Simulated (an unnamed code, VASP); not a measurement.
# Cross-check of MoSe2 (MoSe2 monolayer) between VASP and the unnamed code

One calculation is typed for both programs; each brings its own data sets and cutoff. How far apart do they land?

Method: plane waves, with VASP 6.6.1 beside it; G0W0 gap at PBE, in the unnamed code.

In doubt: GW ran without a cut-off Coulomb interaction for the vacuum, so the values of those runs are not to be relied on.

## Step 1: The structure

The cell holds 3 atoms: 1 Mo and 2 Se. Its edges and angles: a = 3.320 Å, b = 3.320 Å, c = 11.000 Å, α = 90.0°, β = 90.0°, γ = 120.0°. Vacuum lies along c.

Coordinates:

```xyz
3
Lattice="3.3200 0.0000 0.0000 -1.6600 2.8752 0.0000 0.0000 0.0000 11.0000" Properties=species:S:1:pos:R:3
Mo    0.0000    1.9168    5.5000
Se    1.6600    0.9584    7.1709
Se    1.6600    0.9584    3.8291
```

## Step 2: VASP: G0W0 gap, PBE

Quasiparticle shifts depend on high empty states and on the cores, so they are the hardest test of two PAW sets.

Lines of VASP's logs that name or quote its potential files are left out.

The run reads the wave functions of an earlier VASP run, which isn't shown here.

Input file INCAR:

```
SYSTEM = MoSe2
PREC = Accurate
ENCUT = 370
ISMEAR = 0
SIGMA = 0.01
LREAL = .FALSE.
GGA = PE
NBANDS = 208
LASPH = .TRUE.
ALGO = EVGW0
NELMGW = 1
ENCUTGW = 90
NOMEGA = 48
PRECFOCK = Fast
NBANDSGW = 24
LWAVE = .FALSE.
LCHARG = .FALSE.
```

Input file POSCAR:

```
MoSe2
1.0
    3.3200000000      0.0000000000      0.0000000000
   -1.6600000000      2.8752043406      0.0000000000
    0.0000000000      0.0000000000     11.0000000000
Mo Se
1 2
Direct
    0.3333333333      0.6666666667      0.5000000000
    0.6666666667      0.3333333333      0.6518977110
    0.6666666667      0.3333333333      0.3481022890
```

Input file KPOINTS:

```
Automatic mesh
0
Gamma
9 9 1
0 0 0
```

The projector-augmented-wave data sets are Mo_sv_GW and Se_GW (PBE family, release 64).

Launch:

```sh
mpirun -np 8 vasp_std
```

Numbers of over 12 decimals in the logs are rounded to 6 here.

Output:

```text
[banner, memory and clock lines left out]
running    8 mpi-ranks, on    1 nodes
 distrk:  each k-point on    8 cores,    1 groups
 distr:  one band on    1 cores,    8 groups

 POSCAR found type information on POSCAR MoSe
 POSCAR found :  2 types and       3 ions
|                                                                             |
|           W    W    AA    RRRRR   N    N  II  N    N   GGGG   !!!           |
|           W    W   A  A   R    R  NN   N  II  NN   N  G    G  !!!           |
|           W    W  A    A  R    R  N N  N  II  N N  N  G       !!!           |
|           W WW W  AAAAAA  RRRRR   N  N N  II  N  N N  G  GGG   !            |
|           WW  WW  A    A  R   R   N   NN  II  N   NN  G    G                |
|           W    W  A    A  R    R  N    N  II  N    N   GGGG   !!!           |
|                                                                             |
|     For optimal performance we recommend to set                             |
|       NCORE = 2 up to number-of-cores-per-socket                            |
|     NCORE specifies how many cores store one orbital (NPAR=cpu/NCORE).      |
|     This setting can greatly improve the performance of VASP for DFT.       |
|     The default, NCORE=1 might be grossly inefficient on modern             |
|     multi-core architectures or massively parallel machines. Do your [...]  |
|     Unfortunately you need to use the default for GW and RPA                |
|     calculations (for HF NCORE is supported but not extensively tested      |
|     yet).                                                                   |
|                                                                             |

|                                                                             |
|           W    W    AA    RRRRR   N    N  II  N    N   GGGG   !!!           |
|           W    W   A  A   R    R  NN   N  II  NN   N  G    G  !!!           |
|           W    W  A    A  R    R  N N  N  II  N N  N  G       !!!           |
|           W WW W  AAAAAA  RRRRR   N  N N  II  N  N N  G  GGG   !            |
|           WW  WW  A    A  R   R   N   NN  II  N   NN  G    G                |
|           W    W  A    A  R    R  N    N  II  N    N   GGGG   !!!           |
|                                                                             |
|     The default for ENCUTGWSOFT is different in this version of VASP.       |
|     please manually set ENCUTGWSOFT =90 in the INCAR file.                  |
|                                                                             |

 LDA part: xc-table for (Slater+PW92), standard interpolation
 found WAVECAR, reading the header
 POSCAR, INCAR and KPOINTS ok, starting setup
 FFT: planning ... GRIDC
 FFT: planning ... GRID_SOFT
 FFT: planning ... GRID
 reading WAVECAR
 the WAVECAR file was read successfully
 initial charge from wavefunction

 The Fermi energy was updated, please check that it is located mid-gap
 values below the HOMO (VB) or above the LUMO (CB) will cause erroneous energies
 E-fermi :   1.9483

 calculate exact exchange contribution
 the WAVEDER file was read successfully
|                                                                             |
|           W    W    AA    RRRRR   N    N  II  N    N   GGGG   !!!           |
|           W    W   A  A   R    R  NN   N  II  NN   N  G    G  !!!           |
|           W    W  A    A  R    R  N N  N  II  N N  N  G       !!!           |
|           W WW W  AAAAAA  RRRRR   N  N N  II  N  N N  G  GGG   !            |
|           WW  WW  A    A  R   R   N   NN  II  N   NN  G    G                |
|           W    W  A    A  R    R  N    N  II  N    N   GGGG   !!!           |
|                                                                             |
|     Automatic setting of frequency mesh for GW failed. Frequency mesh       |
|     properly not suitable for determining QP energies. Consider             |
|     increasing number of kpoints.                                           |
|                                                                             |

energies w=
    0.000    0.000    0.889    0.000    1.775    0.000    2.655    0.000
    3.524    0.000    4.381    0.000    5.225    0.000    6.054    0.000
    6.868    0.000    7.667    0.000    8.452    0.000    9.224    0.000
    9.985    0.000   10.736    0.000   11.481    0.000   12.220    0.000
   12.958    0.000   13.696    0.000   14.438    0.000   15.187    0.000
   15.947    0.000   16.721    0.000   17.514    0.000   18.331    0.000
   19.176    0.000   20.056    0.000   20.977    0.000   21.948    0.000
   22.978    0.000   24.079    0.000   25.263    0.000   26.547    0.000
   27.950    0.000   29.499    0.000   31.223    0.000   33.162    0.000
   35.369    0.000   37.912    0.000   40.884    0.000   44.412    0.000
   48.679    0.000   53.952    0.000   60.641    0.000   69.406    0.000
   81.386    0.000   98.717    0.000  125.950    0.000  174.785    0.000
 responsefunction array rank=     216
 LDA part: xc-table for (Slater+PW92), standard interpolation

 allocating   6 responsefunctions rank=   216
 shmem allocating  48 responsefunctions rank=   216
 response function shared by NCSHMEM nodes    1
 Doing            6  frequencies on each core in blocks of           48
NQ=   1    0.0000    0.0000    0.0000,
|.........|.........|.........|.........|.........|.........|.........|.........
 performed        530000 updates of chi_q(r,r)
 total number of BLAS operations        196.17 Gflops
NQ=   2    0.1111    0.0000    0.0000,
|.........|.........|.........|.........|.........|.........|.........|.........
 performed       1479000 updates of chi_q(r,r)
 total number of BLAS operations        547.41 Gflops
NQ=   3    0.2222    0.0000    0.0000,
|.........|.........|.........|.........|.........|.........|.........|.........
 performed       2428000 updates of chi_q(r,r)
 total number of BLAS operations        892.14 Gflops
NQ=   4    0.3333    0.0000    0.0000,
|.........|.........|.........|.........|.........|.........|.........|.........
 performed       3377000 updates of chi_q(r,r)
 total number of BLAS operations       1208.36 Gflops
NQ=   5    0.4444    0.0000    0.0000,
|.........|.........|.........|.........|.........|.........|.........|.........
 performed       4326000 updates of chi_q(r,r)
 total number of BLAS operations       1488.47 Gflops
NQ=   6    0.1111    0.1111    0.0000,
|.........|.........|.........|.........|.........|.........|.........|.........
 performed       5365000 updates of chi_q(r,r)
 total number of BLAS operations       1844.86 Gflops
NQ=   7    0.2222    0.1111    0.0000,
|.........|.........|.........|.........|.........|.........|.........|.........
 performed       6584000 updates of chi_q(r,r)
 total number of BLAS operations       2254.81 Gflops
NQ=   8    0.3333    0.1111    0.0000,
|.........|.........|.........|.........|.........|.........|.........|.........
 performed       7803000 updates of chi_q(r,r)
 total number of BLAS operations       2641.12 Gflops
NQ=   9    0.4444    0.1111    0.0000,
|.........|.........|.........|.........|.........|.........|.........|.........
 performed       8842000 updates of chi_q(r,r)
 total number of BLAS operations       2973.81 Gflops
NQ=  10    0.2222    0.2222    0.0000,
|.........|.........|.........|.........|.........|.........|.........|.........
 performed       9881000 updates of chi_q(r,r)
 total number of BLAS operations       3323.34 Gflops
NQ=  11    0.3333    0.2222    0.0000,
|.........|.........|.........|.........|.........|.........|.........|.........
 performed      11100000 updates of chi_q(r,r)
 total number of BLAS operations       3725.34 Gflops
NQ=  12    0.3333    0.3333    0.0000,
|.........|.........|.........|.........|.........|.........|.........|.........
 performed      11740000 updates of chi_q(r,r)
 total number of BLAS operations       3938.51 Gflops
 resolving degeneracies of screened two electron integrals

 calculate QP shifts <psi_nk| G(iteration)W_0 |psi_nk>: iteration 1
 entering main loop
```

Parts of OUTCAR (step 2):

```text
ion  position               nearest neighbor table
   1  0.333  0.667  0.500-   2 2.54   3 2.54   2 2.54   3 2.54   2 2.54   3 2.54
   2  0.667  0.333  0.652-   1 2.54   1 2.54   1 2.54
   3  0.667  0.333  0.348-   1 2.54   1 2.54   1 2.54

  LATTYP: Found a hexagonal cell.
 ALAT       =     3.3200000000
 C/A-ratio  =     3.3132530120

 Subroutine GETGRP returns: Found 12 space group operations
 (whereof 12 operations were pure point group operations)

The static configuration has the point symmetry D_3h.

 Found     12 irreducible k-points:

   k-points           NKPTS =     12   k-points in BZ     NKDIM =     81   number of bands    NBANDS=    208

   dimension x,y,z NGX =    24 NGY =   24 NGZ =   70
   dimension x,y,z NGXF=    48 NGYF=   48 NGZF=  140

   ENCUT  =  370.0 eV  27.19 Ry    5.21 a.u.   5.21  5.21 17.25*2*pi/ulx,y,z

   NELECT =      26.0000    total number of electrons

  energy-cutoff  :      370.00
  volume of cell :      105.00
      direct lattice vectors                 reciprocal lattice vectors
     3.320000000  0.000000000  0.000000000     0.301204819  0.173900683  0.000000000
    -1.660000000  2.875204341  0.000000000     0.000000000  0.347801367  0.000000000
     0.000000000  0.000000000 11.000000000     0.000000000  0.000000000  0.090909091

 k-points in reciprocal lattice and weights: Automatic mesh
   0.00000000  0.00000000  0.00000000       0.012
   0.11111111  0.00000000  0.00000000       0.074
   0.22222222  0.00000000  0.00000000       0.074
   0.33333333  0.00000000  0.00000000       0.074
   0.44444444  0.00000000  0.00000000       0.074
   0.11111111  0.11111111  0.00000000       0.074
   0.22222222  0.11111111  0.00000000       0.148
   0.33333333  0.11111111  0.00000000       0.148
   0.44444444  0.11111111  0.00000000       0.074
   0.22222222  0.22222222  0.00000000       0.074
   0.33333333  0.22222222  0.00000000       0.148
   0.33333333  0.33333333  0.00000000       0.025

 E-fermi :   1.9483

 QP shifts <psi_nk| G(iteration)W_0 |psi_nk>: iteration 1
 for sc-GW calculations column KS-energies equals QP-energies in previous step
 and V_xc(KS)=  KS-energies - (<T + V_ion + V_H > + <T+V_H+V_ion>^1  + <V_x>^1)
 k-point   1 :       0.0000    0.0000    0.0000
  band No.  KS-energies  QP-energies   sigma(KS)   V_xc(KS)     V^pw_x(r,r')   Z            occupation Imag(sigma)
    ...
     10      -0.5930      -1.2428     -12.0646     -11.2128     -14.1157       0.7628       2.0000       0.3566
     11       0.0732      -0.0003     -15.7670     -15.6690     -16.9006       0.7510       2.0000       0.2357
     12       0.0732      -0.0003     -15.7670     -15.6690     -16.9006       0.7510       2.0000       0.2357
     13       0.9596       0.8802     -14.9728     -14.8665     -15.7614       0.7470       2.0000       0.2031
     14       4.0472       4.7037     -13.6839     -14.5497     -10.1705       0.7582       0.0000      -0.3200
     15       4.0472       4.7037     -13.6839     -14.5497     -10.1705       0.7582       0.0000      -0.3200
     16       4.2813       4.9238     -13.7165     -14.5671     -10.0605       0.7553       0.0000      -0.3865
     17       4.2813       4.9238     -13.7165     -14.5671     -10.0605       0.7553       0.0000      -0.3865
    ...

 k-point   2 :       0.1111    0.0000    0.0000
  band No.  KS-energies  QP-energies   sigma(KS)   V_xc(KS)     V^pw_x(r,r')   Z            occupation Imag(sigma)
    ...
     10      -0.7356      -0.8937     -15.2960     -15.0833     -17.1827       0.7435       2.0000       0.3614
     11      -0.1864      -0.2980     -15.5572     -15.4083     -16.8554       0.7497       2.0000       0.2592
     12       0.2631      -0.0970     -13.7275     -13.2548     -15.1311       0.7618       2.0000       0.2495
     13       0.8986       0.8384     -15.1810     -15.1002     -15.9940       0.7454       2.0000       0.2062
     14       3.6371       4.2372     -13.1183     -13.9098      -9.6466       0.7581       0.0000      -0.3270
     15       3.6537       4.3497     -13.8771     -14.7943     -10.3654       0.7588       0.0000      -0.2948
     16       4.0415       4.6765     -13.8061     -14.6483     -10.2367       0.7540       0.0000      -0.3612
     17       4.2857       4.9865     -13.9543     -14.8815     -10.2686       0.7558       0.0000      -0.3496
    ...

 k-point   3 :       0.2222    0.0000    0.0000
  band No.  KS-energies  QP-energies   sigma(KS)   V_xc(KS)     V^pw_x(r,r')   Z            occupation Imag(sigma)
    ...
     10      -0.7224      -0.9021     -15.2287     -14.9883     -16.8687       0.7476       2.0000       0.3101
     11      -0.3070      -0.4918     -15.0587     -14.8118     -16.7373       0.7483       2.0000       0.3150
     12       0.0122      -0.5119     -12.6667     -11.9789     -14.3920       0.7620       2.0000       0.2898
     13       0.5608       0.5164     -15.3651     -15.3054     -16.3331       0.7443       2.0000       0.2328
     14       3.0597       3.6741     -13.5045     -14.3187     -10.0711       0.7546       0.0000      -0.2974
     15       3.5597       4.2114     -14.2650     -15.1337     -10.8135       0.7501       0.0000      -0.3208
     16       3.6205       4.3701     -14.1984     -15.1855     -10.5246       0.7593       0.0000      -0.3046
     17       4.7306       5.5052     -14.3737     -15.4027     -10.3778       0.7528       0.0000      -0.4094
    ...

 k-point   4 :       0.3333    0.0000    0.0000
  band No.  KS-energies  QP-energies   sigma(KS)   V_xc(KS)     V^pw_x(r,r')   Z            occupation Imag(sigma)
    ...
     10      -1.2082      -1.4394     -15.0060     -14.6960     -16.9600       0.7457       2.0000       0.3613
     11      -0.4217      -0.9188     -13.1234     -12.4653     -15.0800       0.7552       2.0000       0.3376
     12       0.1957      -0.0608     -14.4441     -14.1042     -15.9375       0.7547       2.0000       0.2683
     13       0.2468       0.1439     -14.9066     -14.7689     -15.9866       0.7475       2.0000       0.2557
     14       3.1427       3.8448     -14.6267     -15.5690     -10.9576       0.7451       0.0000      -0.3240
     15       3.1987       3.9373     -15.3370     -16.3314     -11.8280       0.7428       0.0000      -0.3050
     16       4.1967       4.9407     -13.9217     -14.8992      -9.9672       0.7611       0.0000      -0.3534
     17       5.0542       5.8745     -14.5926     -15.6837     -10.3861       0.7518       0.0000      -0.4541
    ...

[... 4 further parts left out ...]
```

This run has no spin polarisation, so a moment on Mo, if there is one, isn't seen.

## A fault in the set-up: too few frequencies

The log of VASP's run of step 2 holds a warning that should have been acted on:

```text
 -----------------------------------------------------------------------------
|                                                                             |
|           W    W    AA    RRRRR   N    N  II  N    N   GGGG   !!!           |
|           W    W   A  A   R    R  NN   N  II  NN   N  G    G  !!!           |
|           W    W  A    A  R    R  N N  N  II  N N  N  G       !!!           |
|           W WW W  AAAAAA  RRRRR   N  N N  II  N  N N  G  GGG   !            |
|           WW  WW  A    A  R   R   N   NN  II  N   NN  G    G                |
|           W    W  A    A  R    R  N    N  II  N    N   GGGG   !!!           |
|                                                                             |
|     Automatic setting of frequency mesh for GW failed. Frequency mesh       |
|     properly not suitable for determining QP energies. Consider             |
|     increasing number of kpoints.                                           |
|                                                                             |
 -----------------------------------------------------------------------------
```

The input set NOMEGA = 48 and nothing else about the grid, which reaches 175 eV with a spacing of 0.75 eV near 10 eV. Its first step, 0.89 eV, is too large beside a starting gap of 1.45 eV. The warning suggests more k points, but the grid itself can be refined on the same mesh. Unless CSHIFT is set, fewer frequencies also mean a wider broadening of the response, and a wide broadening shifts the quasiparticle levels.

The rerun takes more frequencies, sets the end of the grid's dense part (OMEGAMAX), and fixes CSHIFT so that grid and broadening can be tested one at a time. After a fresh ground state and empty bands, the GW step runs with these changes:

```diff
-NOMEGA = 48
+NOMEGA = 384
+MAXMEM = 1400
+OMEGAMAX = 30
+CSHIFT = 0.2
```

MAXMEM only caps each rank's memory. All runs of the test:

| run | NOMEGA | OMEGAMAX (eV) | CSHIFT (eV) | spacing near 10 eV (eV) | grid warning | gap (eV) |
| --- | --- | --- | --- | --- | --- | --- |
| first run | 48 | default | default | 0.75 | yes | 2.113 |
| the same again | 48 | default | default | 0.75 | yes | 2.113 |
| test | 192 | 30 | 0.4 | 0.29 | no | 1.982 |
| test | 192 | 30 | 0.2 | 0.29 | no | 1.977 |
| rerun | 384 | 30 | 0.2 | 0.15 | no | 1.976 |

Doubling the grid from 192 to 384 points moves the gap by 1 meV, and the warning is gone. Halving the broadening from 0.4 to 0.2 eV moves it by 5 meV. The rerun is thus converged in the frequency integration to about 0.02 eV. The first run was on 8 MPI ranks of AMD EPYC 9R45 (Zen 5), shared host. The new runs used another build of VASP 6.6.1, on 8 MPI ranks of AMD EPYC (Zen 4) in a virtual machine, shared host.

The quasiparticle gap on this mesh is 1.98 eV, not 2.11 eV: the first grid put it 0.14 eV (7 %) too high. Anything else that rests on VASP's first quasiparticle levels still carries the first grid's error. Convergence in the bands, the response cutoff and the k mesh is a separate matter, which this test doesn't settle.

(Part 1 of 2 ends here.)

[Lines on the potential files, build, host, timing and source positions are cut from VASP's logs without a mark.]

[Logs are printed without paths, hosts, clocks, repeated set-up lines and the standing remarks that a program may print on its own settings, such as how far it seeks lower states.]

[Hosts, paths, dates, database ids (printed as entryN), source tags and the programs' standing remarks are cut or masked in the printed files.]
